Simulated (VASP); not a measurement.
Runs of VASP 6.6.1 on Ir. The structure is that of space group P6_3/mmc (No. 194), or close to it. The cells are those of the table. 

| task | cell | k mesh | cutoff (eV) | gap on the mesh (eV) | pressure (GPa) | relaxed volume (Å³/atom) |
| --- | --- | --- | --- | --- | --- | --- |
| single point | a = 4.228, b = 4.228, c = 4.810 Å, angles 90.0, 90.0, 120.0°, 4 atoms | 12 × 12 × 10 | 520 | none | 0.2 | - |
| single point | a = 3.931, b = 3.931, c = 6.268 Å, angles 90.0, 90.0, 120.0°, 4 atoms | 15 × 15 × 8 | 520 | none | -0.3 | - |
| relaxation of cell and atoms | relaxed from a = 4.229, b = 4.229, c = 4.801 Å, angles 90.0, 90.0, 120.0°, 4 atoms | 12 × 12 × 10 | 600 | - | 0.0 | 18.64 |
| relaxation of cell and atoms | relaxed from a = 4.264, b = 4.264, c = 4.698 Å, angles 90.0, 90.0, 120.0°, 4 atoms | 6 × 6 × 4 | 500 | - | 0.2 | 18.59 |
| relaxation of cell and atoms | relaxed from a = 2.969, b = 2.969, c = 8.085 Å, angles 90.0, 90.0, 120.0°, 4 atoms | 6 × 6 × 2 | 500 | - | 0.0 | (a) |

Alike in all rows: level PBEsol; potentials or basis VASP PAW PBE potentials, release 64 (Ir); no spin polarisation; smearing gaussian 0.1 eV.

Task: Fill in the values left out.

Result: (a) 18.51.

Caveats: some runs use coarse meshes; the PAW data sets were made with another functional, which shifts forces and pressure a little; spin-orbit coupling is left out, which moves the levels of the heavy elements; the bands computed are all filled at some k points, so no gap is given (some runs); the volume moved by over 15 % at a fixed basis, so the end points are rough (some runs).

A k mesh can miss the band edges, and the runs leave out spin-orbit coupling on Ir.

A gap of «none» marks levels without a gap at the run's occupations.

Wall times with 4 atoms in the input: PBEsol single point (2 runs), 76 s to 6.7 min each; PBEsol cell relaxation (3 runs), 52 s to 8.1 min each. They ran on one MPI rank of various AMD EPYC and Intel Xeon processors. Launch command: `mpirun -np 1 vasp_std > vasp.out`. Each time covers all that its run computed. The hosts were shared with other jobs, which can slow a run.

Checking the settings:

There is a warning in the output of some of the VASP runs behind these results:

```
Your highest band is occupied at some k-points! Unless you are
performing a calculation for an insulator or semiconductor, without
unoccupied bands, you have included TOO FEW BANDS!! Please increase
the parameter NBANDS in file INCAR to ensure that the highest band
is unoccupied at all k-points. It is always recommended to include
a few unoccupied bands to accelerate the convergence of
molecular-dynamics runs (even for insulators or semiconductors),
since the presence of unoccupied bands improves wavefunction
prediction and helps to suppress 'band-crossings'.
```

With so few bands the highest one wasn't always empty. A run without an empty band can't tell whether further states should be occupied, and if they should, its results are off.

The runs in the next table were repeated with the change shown and all else as before. The warning no longer appears. No other runs are compared here.

| run | change | quantity | first run | second run |
| --- | --- | --- | --- | --- |
| Ir, PBEsol, 6×6×2 mesh | NBANDS default → 31 | relaxed volume per atom (Å³) | 18.51 | 18.49 |
| Ir, PBEsol, 6×6×4 mesh | NBANDS default → 31 | relaxed volume per atom (Å³) | 18.59 | 18.58 |
| Ir, PBEsol, 12×12×10 mesh | NBANDS default → 31 | relaxed volume per atom (Å³) | 18.64 | 18.64 |

The values in the table hardly move, which could only be known by checking.

All runs used VASP 6.6.1, the later ones in a build with local bug fixes. The second runs took 105 s to 11 min each on one core of an Intel Xeon, on a shared host.
